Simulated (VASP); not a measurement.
The system is Be3CdTe4.

```
Be Cd Te
1.0
    -3.04814    2.91759    5.95270
     2.83327   -2.86010    5.81511
     3.16903    2.98098   -5.92366
Be Cd Te
3 1 4
Direct
  0.23944 0.76245 0.51087
  0.74582 0.20437 0.46338
  0.97786 0.01892 0.97982
  0.50999 0.48515 0.99495
  0.67652 0.63533 0.57392
  0.08467 0.08710 0.42937
  0.34809 0.87647 0.95844
  0.89533 0.35750 0.98027
```

The cell was built by a generator and needn't be a form met in nature.

```yaml
Program: VASP 6.6.1
Task: relaxation of cell and atoms
Functional: PBE
Potentials_or_basis: VASP PAW PBE potentials, release 64 (Be, Cd, Te)
Cutoff: 520 eV
k_mesh: 4 × 4 × 4
Occupations: gaussian, width 0.05 eV
Spin: no spin polarisation
```

At the start: pressure 0.4 GPa; volume 26.02 Å³/atom.

Q: How do energy, volume and symmetry change on relaxing?

A: Over 16 steps the energy falls by 86.1 meV/atom and the volume is 25.68 Å³/atom (-1.3 %); space group Cm (No. 8, to 0.05 Å).

The path:
```
step  energy change (eV)  largest force (eV/Å)  pressure (GPa)  volume (Å³)
   1              0.0000                1.5692            0.44       208.16
   2             -0.4308                0.9412           -0.83       210.24
   3             -0.4851                0.6361           -1.09       211.32
   4             -0.5982                0.4433           -0.02       205.83
   5             -0.6127                0.4478            0.75       202.86
   6             -0.6533                0.2495            0.11       205.19
   7             -0.6544                0.2466           -0.01       205.64
   8             -0.6731                0.1264           -0.16       206.21
   9             -0.6765                0.1347           -0.23       206.55
  10             -0.6828                0.0851            0.08       205.14
  11             -0.6835                0.0939            0.28       204.41
  12             -0.6870                0.0794            0.05       205.44
  13             -0.6870                0.0815            0.02       205.55
  14             -0.6881                0.0442           -0.08       205.89
  15             -0.6881                0.0418           -0.07       205.91
  16             -0.6885                0.0206            0.04       205.47
```

Final structure:
```xyz
8
Lattice="-2.9647 2.9594 5.8564 2.9601 -2.9647 5.8567 2.9638 2.9630 -5.8593" Properties=species:S:1:pos:R:3 pbc="T T T"
Be    2.8979   -0.0335    2.9385
Be   -0.0669    2.9320    2.9358
Be    2.9019    2.9412    5.8680
Cd    2.9130    2.9531    0.0017
Te    1.5752    1.6117    4.2768
Te    1.2787    1.3113   -1.5657
Te    4.5231    1.3053    1.5892
Te    1.2667    4.5598    1.5910
```

Cost: the PBE cell relaxation behind this (8 atoms in its input) took 4.8 min of wall time on 2 MPI ranks of Intel Xeon 6975P-C (Granite Rapids). Command: `mpirun -np 2 vasp_std > vasp.out`. The host was shared with other jobs, which can slow a run.

A second look at the settings:

There is a warning in the output of the VASP run above:

```
You have a (more or less) 'small supercell' and for smaller cells
it is recommended to use the reciprocal-space projection scheme!
The real-space optimization is not efficient for small cells and it
is also less accurate ...
Therefore, set LREAL=.FALSE. in the INCAR file.
```

LREAL = Auto evaluates the projectors on a real-space grid. That approximation is meant to save time in large cells, and LREAL = .FALSE. avoids its error.

The run was repeated with this line in the INCAR, all else as before:

```
LREAL = .FALSE.
```

The warning no longer appears.

|  | first run | second run |
| --- | --- | --- |
| relaxed volume per atom (Å³) | 25.68 | 25.68 |

Here the values hardly move, which could only be known by checking.

Both runs used VASP 6.6.1, the later one in a build with local bug fixes. The second took 11 min on one core of an Intel Xeon 6975P-C, on a shared host.
